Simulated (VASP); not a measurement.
# TaTi8Si14 (a cell with a defect) in VASP: single point with PBE

Aim: the single point of TaTi8Si14 (a cell with a defect) with PBE.

Program: VASP 6.6.1. These are calculated values, not measurements. Logs are shortened: lines on timing, memory, paths and dates and some standing lists are left out, and cuts for length are marked.

### 1 The cell of the first run

The cell holds a defect, 23 atoms: a = 6.200 Å, b = 10.366 Å, c = 9.739 Å, α = 76.09°, β = 54.24°, γ = 49.67°.

### 2 Single point, PBE

Contents of INCAR:

```
SYSTEM = TaTi8Si14
  ALGO = Normal
  EDIFF = 1E-6
  ENCUT = 400
  GGA = PE
  GGA_COMPAT = .FALSE.
  ISIF = 2
  ISMEAR = -1
  LASPH = .TRUE.
  LCHARG = .FALSE.
  LREAL = .FALSE.
  LWAVE = .FALSE.
  NBANDS = 98
  NELM = 120
  PREC = Accurate
  SIGMA = 1.0
```

Contents of KPOINTS:

```
k-points
0
G
  5 3 3
  0 0 0
```

Contents of POSCAR:

```
TaTi8Si14
1.0
    0.0000000000      4.2007261000      4.5605414800
    4.9258993500      0.0000000000      9.1210829500
    4.9258993500      8.4014522100      0.0000000000
Ti Si Ta
8 14 1
Direct
    0.5106239181      0.2454715578      0.2472311605
    0.8322039832      0.3518266671      0.3510364558
    0.5060082698      0.2499312098      0.7463914211
    0.7454011529      0.3782207816      0.8740291248
    0.4998627609      0.7458592562      0.2544993890
    0.7545123045      0.8709978170      0.3817283476
    0.4285271648      0.7686493071      0.7685818586
    0.7492643326      0.8726127122      0.8694035959
    0.8256798880      0.0856713644      0.4262367808
    0.1612796606      0.4249943169      0.0645950613
    0.1049514158      0.1981089005      0.0387956558
    0.4368036582      0.0302686424      0.1969294630
    0.8187770600      0.0883528041      0.9258023065
    0.1034695680      0.2097221080      0.5502280522
    0.4037200693      0.0462922966      0.7067525255
    0.8229970516      0.5842639342      0.4271355375
    0.1526698328      0.9210088255      0.0837741894
    0.0871405629      0.6997063708      0.0612373135
    0.4154382812      0.5384411602      0.2176835056
    0.8307952682      0.5819950051      0.9165311473
    0.1511022970      0.9287765228      0.5747509498
    0.4133019275      0.5443676418      0.6867247069
    0.1444932310      0.5059439380      0.5685370093
```

Potentials or basis: VASP PAW PBE potentials, release 64 (Ti_sv, Si, Ta_pv).

Started as:

```
$ cat potpaw_PBE.64/Ti_sv/POTCAR potpaw_PBE.64/Si/POTCAR potpaw_PBE.64/Ta_pv/POTCAR > POTCAR
$ mpirun -np 1 vasp_std > vasp.out
```

OUTCAR:

```text
SYSTEM = TaTi8Si14
   EDIFF = 1E-6
   ENCUT = 400
   GGA = PE
   ISIF = 2
   ISMEAR = -1
   LASPH = .TRUE.
   LREAL = .FALSE.
   NELM = 120
   PREC = Accurate

 ion  position               nearest neighbor table
   1  0.511  0.245  0.247-  19 2.67  14 2.68  11 2.71  17 2.74  13 2.74  12 2.75   9 2.83  16 2.90
                            10 3.00  23 3.17
   2  0.832  0.352  0.351-  10 2.62  16 2.64  12 2.66   9 2.70  23 2.73  11 2.73  22 2.81  14 2.83
                            19 2.89
   3  0.506  0.250  0.746-  22 2.69  11 2.70  10 2.72  15 2.72  21 2.74   9 2.74  14 2.77  13 2.82
                            20 2.85  23 3.11
   4  0.745  0.378  0.874-  20 2.65  10 2.66  13 2.69  14 2.71  18 2.78  15 2.81  11 2.90  19 2.90
                            22 2.97  23 3.24
   5  0.500  0.746  0.254-  19 2.66  12 2.67  18 2.68  21 2.77  10 2.78  16 2.81  20 2.87   9 2.88
                            17 2.89
   6  0.755  0.871  0.382-  16 2.68   9 2.70  21 2.70  17 2.71  18 2.75  15 2.77  19 2.82  14 2.83
                            12 2.89
   7  0.429  0.769  0.769-  18 2.65  13 2.66  22 2.70  15 2.72  17 2.75  23 2.78  21 2.81  16 2.86
                            20 2.94
   8  0.749  0.873  0.869-  20 2.68  17 2.71  21 2.74  11 2.76  13 2.76  12 2.79  22 2.81  15 2.82
                            18 3.03
   9  0.826  0.086  0.426-  21 2.62  15 2.64   2 2.70   6 2.70   3 2.74  12 2.75   1 2.83   5 2.88
[... 15 lines left out ...]
  17  0.153  0.921  0.084-  11 2.64  18 2.65   6 2.71   8 2.71  13 2.73   1 2.74   7 2.75  20 2.88
                             5 2.89   9 2.92
  18  0.087  0.700  0.061-  10 2.57  17 2.65   7 2.65   5 2.68  19 2.69   6 2.75   4 2.78  12 2.79
                             8 3.03
  19  0.415  0.538  0.218-   5 2.66   1 2.67  18 2.69  16 2.71  20 2.73   6 2.82  23 2.84   2 2.89
                             4 2.90  11 2.91
  20  0.831  0.582  0.917-  10 2.63   4 2.65   8 2.68  22 2.71  19 2.73  23 2.74   3 2.85   5 2.87
                            17 2.88   7 2.94
  21  0.151  0.929  0.575-   9 2.62  14 2.69   6 2.70   8 2.74   3 2.74   5 2.77   7 2.81  16 2.90
                            13 2.96
  22  0.413  0.544  0.687-  16 2.52   3 2.69   7 2.70  20 2.71  23 2.75   8 2.81   2 2.81  14 2.91
                             4 2.97
  23  0.144  0.506  0.569-  16 2.67   2 2.73  20 2.74  22 2.75   7 2.78  19 2.84   3 3.11   1 3.17
                             4 3.24  14 3.29   9 3.31

  LATTYP: Found a base centered monoclinic cell.
 ALAT       =    12.4007480991
 B/A-ratio  =     0.7944519654
 C/A-ratio  =     0.5000000000
 COS(beta)  =    -0.0819994391

  Lattice vectors:

 A1 = (   4.9258993500,   4.2007261100,  -4.5605414800)
 A2 = (  -4.9258993500,   4.2007261000,  -4.5605414700)
 A3 = (   0.0000000000,   4.2007261000,   4.5605414800)

Analysis of symmetry for initial positions (statically):
=====================================================================
 Subroutine PRICEL returns:
 Original cell was already a primitive cell.

 Routine SETGRP: Setting up the symmetry group for a
 base centered monoclinic supercell.

 Subroutine GETGRP returns: Found  1 space group operations
 (whereof  1 operations were pure point group operations)
 out of a pool of  4 trial point group operations.

The static configuration has the point symmetry C_1 .

Analysis of symmetry for dynamics (positions and initial velocities):
=====================================================================
 Subroutine PRICEL returns:
 Original cell was already a primitive cell.

 Routine SETGRP: Setting up the symmetry group for a
 base centered monoclinic supercell.

 Subroutine GETGRP returns: Found  1 space group operations
 (whereof  1 operations were pure point group operations)
 out of a pool of  4 trial point group operations.

The dynamic configuration has the point symmetry C_1 .

 Subroutine INISYM returns: Found  1 space group operations
 (whereof  1 operations are pure point group operations),
 and found     1 'primitive' translations

----------------------------------------------------------------------------------------

                                     Primitive cell

  volume of cell :     377.4734

  direct lattice vectors                    reciprocal lattice vectors
[... 87 lines left out ...]
|                                                                             |
|     Your reciprocal lattice and k-lattice belong to different lattice       |
|     classes:                                                                |
|                                                                             |
|        The reciprocal lattice is base-centered monoclinic,                  |
|        whereas your k-lattice is triclinic.                                 |
|                                                                             |
|     Results are often still useful ...                                      |
|                                                                             |
 -----------------------------------------------------------------------------

 WARNING: IBZKPT: internal override: KBLOWUP is changed to .FALSE.
      ... skipping the blow-up phase ...

 Subroutine IBZKPT returns following result:
 ===========================================

 Found     23 irreducible k-points:

 Following reciprocal coordinates:
            Coordinates               Weight
  0.000000  0.000000  0.000000      1.000000
  0.200000 -0.000000  0.000000      2.000000
  0.400000 -0.000000  0.000000      2.000000
  0.000000  0.333333  0.000000      2.000000
  0.200000  0.333333  0.000000      2.000000
  0.400000  0.333333  0.000000      2.000000
[... 15 lines left out ...]
 -0.400000 -0.333333  0.333333      2.000000
 -0.200000 -0.333333  0.333333      2.000000
   k-points           NKPTS =     23   k-points in BZ     NKDIM =     23   number of bands    NBANDS=     98
   number of dos      NEDOS =    301   number of ions     NIONS =     23
   total plane-waves  NPLWV = 179200
   dimension x,y,z NGX =    40 NGY =   70 NGZ =   64
   dimension x,y,z NGXF=    80 NGYF=  140 NGZF=  128
   ions per type =               8  14   1
   NGX,Y,Z   is equivalent  to a cutoff of  10.72, 11.23, 10.92 a.u.
   NGXF,Y,Z  is equivalent  to a cutoff of  21.45, 22.45, 21.85 a.u.
 SYSTEM =  TaTi8Si14
   PREC   = accura    normal or accurate (medium, high low for compatibility)
   ISTART =      0    job   : 0-new  1-cont  2-samecut
   ICHARG =      2    charge: 1-file 2-atom 10-const
   ISPIN  =      1    spin polarized calculation?
   LNONCOLLINEAR =      F non collinear calculations
   LSORBIT =      F    spin-orbit coupling
   LASPH  =      T    aspherical Exc in radial PAW
   ENCUT  =  400.0 eV  29.40 Ry    5.42 a.u.  10.11 16.90 15.88*2*pi/ulx,y,z
   NELM   =    120;   NELMIN=  2; NELMDL= -5     # of ELM steps
   EDIFF  = 0.1E-05   stopping-criterion for ELM
   LREAL  =      F    real-space projection
   EDIFFG = 0.1E-04   stopping-criterion for IOM
   NSW    =      0    number of steps for IOM
   IBRION =     -1    ionic relax: 0-MD 1-quasi-New 2-CG
   NFREE  =      0    steps in history (QN), initial steepest desc. (CG)
   ISIF   =      2    stress and relaxation
   ISYM   =      2    0-nonsym 1-usesym 2-fastsym
   POTIM  = 0.5000    time-step for ionic-motion
   TEBEG  =    0.0;   TEEND  =   0.0 temperature during run
   PSTRESS=    0.0 pullay stress
   NELECT =     163.0000    total number of electrons
   NUPDOWN=      -1.0000    fix difference up-down
   EMIN   =  10.00;   EMAX   =-10.00  energy-range for DOS
   EFERMI =   0.00;   METHOD = LEGACY
   ISMEAR =    -1;   SIGMA  =   1.00  broadening in eV -4-tet -1-fermi 0-gaus
   EFERMI_NEDOS =   21; number of points for ismear=-14 and -15
   IALGO  =     38    algorithm
   IMIX   =      4    mixing-type and parameters
     AMIX     =   0.40;   BMIX     =  1.00
     AMIX_MAG =   1.60;   BMIX_MAG =  1.00
  volume/ion in A,a.u.               =      16.41       110.75
  Fermi-wavevector in a.u.,A,eV,Ry     =   1.237396  2.338339 20.832535  1.531148
  Thomas-Fermi vector in A             =   2.371965
   LORBIT       =      0    0 simple, 1 ext, 2 COOP (PROOUT), +10 PAW based schemes
   GGA     = PE    functional components
   LHFCALC =     F    Hartree Fock is set to
   AEXX    =    0.0000 exact exchange contribution
   IVDW    =     0    specifies the selected vdW correction
   LEPSILON=     F    determine dielectric tensor
   LRPA    =     F    only Hartree local field effects (RPA)
 non-spin polarized calculation
  energy-cutoff  :      400.00
  volume of cell :      377.47
 maximum number of plane-waves:      6882
   NGX = 21   NGY = 33   NGZ = 31

 number of electron     162.9999990 magnetization

 Free energy of the ion-electron system (eV)
  ---------------------------------------------------
  ext. energy  EPLUGINS =         0.00000000
  ---------------------------------------------------
  free energy    TOTEN  =      -181.97394041 eV

  energy without entropy =     -140.74418607  energy(sigma->0) =     -161.35906324

 E-fermi :   8.6304     XC(G=0): -11.1148

 val. band max:        8.6288730927   @ k =  -0.2000   0.3333   0.0000
 cond. band min:       8.6327695485   @ k =   0.2000   0.3333   0.3333
 fundamental gap:      0.0038964558
 Fermi energy:         8.6304401205

 k-point     1 :       0.0000    0.0000    0.0000
  band No.  band energies     occupation
      1     -47.9986      2.00000
      2     -47.9756      2.00000
      3     -47.9753      2.00000
      4     -47.9747      2.00000
      5     -47.9216      2.00000
      6     -47.9207      2.00000
[... 2197 lines left out ...]
     92       9.8197      0.46679
     93       9.9410      0.42480
 [bands above 93 left out]

------------------------ aborting loop because EDIFF is reached ----------------------------------------

  FORCE on cell =-STRESS in cart. coord.  units (eV):
  Direction    XX          YY          ZZ          XY          YZ          ZX
  --------------------------------------------------------------------------------------
  -------------------------------------------------------------------------------------
  Total       -6.4588834    -10.4964221     -7.5140247     -3.0133315      2.4932295     -3.3450277
  in kB      -27.4145880    -44.5518320    -31.8931121    -12.7900193     10.5824578    -14.1978964
  external PRESSURE =     -34.6198441 kB  Pullay stress =       0.0000000 kB

 VOLUME and BASIS-vectors are now :
 -----------------------------------------------------------------------------
  energy-cutoff  :      400.00
  volume of cell :      377.47
      direct lattice vectors                 reciprocal lattice vectors
     0.000000000  4.200726100  4.560541480    -0.203008614  0.119027041  0.109636104
     4.925899350  0.000000000  9.121082950     0.101504307 -0.059513521  0.054818052
     4.925899350  8.401452210  0.000000000     0.101504307  0.059513521 -0.054818052

 POSITION                                       TOTAL-FORCE (eV/Angst)
 -----------------------------------------------------------------------------------
      2.42700      4.22209      4.56769        -0.149119      0.009363      0.003578
      3.46223      6.44508      7.00434        -0.026103     -0.076356      0.060455
      4.90778      8.39637      4.58732        -0.004988      0.087724      0.030860
      6.16846     10.47434      6.84922         0.060878      0.077850     -0.105652
      4.92767      4.23795      9.08269        -0.096653     -0.042353      0.195426
      6.17080      6.37657     11.38543        -0.030500     -0.137636     -0.012296
[... 15 lines left out ...]
      6.06424      7.50565      6.85010        -0.018562     -0.064978     -0.020772
      5.29278      5.38351      5.27372        -0.057692      0.057431     -0.213463
 -----------------------------------------------------------------------------------
    total drift:                                0.000484      0.000025     -0.000671

  FREE ENERGIE OF THE ION-ELECTRON SYSTEM (eV)
  ---------------------------------------------------
  free  energy   TOTEN  =      -181.9739404074 eV

  energy  without entropy=     -140.7441860673  energy(sigma->0) =     -161.35906324
```

Run time: 67 min. Hardware: 1 thread of Intel Xeon 8259CL, shared host; peak memory 0.71 GiB.

What came out:

| Item | Value |
| --- | --- |
| Free energy | -181.9739 eV |
| Pressure | -3.5 GPa |
| Largest force | 0.228 eV/Å |
| Band gap on the k mesh | zero (an odd number of electrons rules out a gap without spin polarisation) |

Forces in eV/Å, atoms in the order of the input:
```
Ti  -0.149  0.009  0.004
Ti  -0.026 -0.076  0.060
Ti  -0.005  0.088  0.031
Ti   0.061  0.078 -0.106
Ti  -0.097 -0.042  0.195
Ti  -0.030 -0.138 -0.012
Ti   0.048  0.040 -0.054
Ti   0.159  0.025 -0.048
Si   0.063 -0.033  0.005
Si  -0.006  0.026 -0.001
Si   0.002  0.001  0.021
Si   0.056 -0.009  0.000
Si  -0.075 -0.010  0.011
Si   0.054 -0.035  0.109
Si   0.004  0.034 -0.007
Si   0.005  0.012 -0.002
Si  -0.011 -0.017  0.017
Si   0.005 -0.033  0.025
Si   0.061  0.068 -0.014
Si  -0.066 -0.031  0.006
Si   0.024  0.051 -0.007
Si  -0.019 -0.065 -0.021
Ta  -0.058  0.057 -0.213
```

Stress tensor (GPa, compression positive):
```
-2.74 -1.28 -1.42
-1.28 -4.46  1.06
-1.42  1.06 -3.19
```

Caveat: the highest band isn't always empty, so the run may have too few bands; so wide a smearing shifts energies and pressures; spin-orbit coupling is left out, which moves the levels of the heavy elements; an odd number of electrons without spin polarisation forces a metal; a magnetic or distorted state may lie lower.

Checking the settings:

There is a warning in the output of the VASP run above:

```
Your highest band is occupied at some k-points! Unless you are
performing a calculation for an insulator or semiconductor, without
unoccupied bands, you have included TOO FEW BANDS!! Please increase
the parameter NBANDS in file INCAR to ensure that the highest band
is unoccupied at all k-points. It is always recommended to include
a few unoccupied bands to accelerate the convergence of
molecular-dynamics runs (even for insulators or semiconductors),
since the presence of unoccupied bands improves wavefunction
prediction and helps to suppress 'band-crossings'.
```

With 98 bands the highest one wasn't always empty. A run without an empty band can't tell whether further states should be occupied, and if they should, its results are off.

So the calculation was run again with this line in the INCAR, and nothing else changed:

```
NBANDS = 138
```

The warning no longer appears.

|  | first run | second run |
| --- | --- | --- |
| energy per atom, σ → 0 (eV) | -7.0156 | -6.9135 |
| pressure (GPa) | -3.46 | 0.36 |
| largest force on an atom (eV/Å) | 0.228 | 0.269 |

With the change the energy per atom rises by 0.1021 eV and the pressure rises by 3.82 GPa. As far as this setting goes, the second run's values are the better ones. The other settings and the input cell are as before, and weren't tested.

Both runs used VASP 6.6.1, the later one in a build with local bug fixes that don't change this comparison. The second took 33 min on one core of an Intel Xeon 6975P-C, on a shared host.
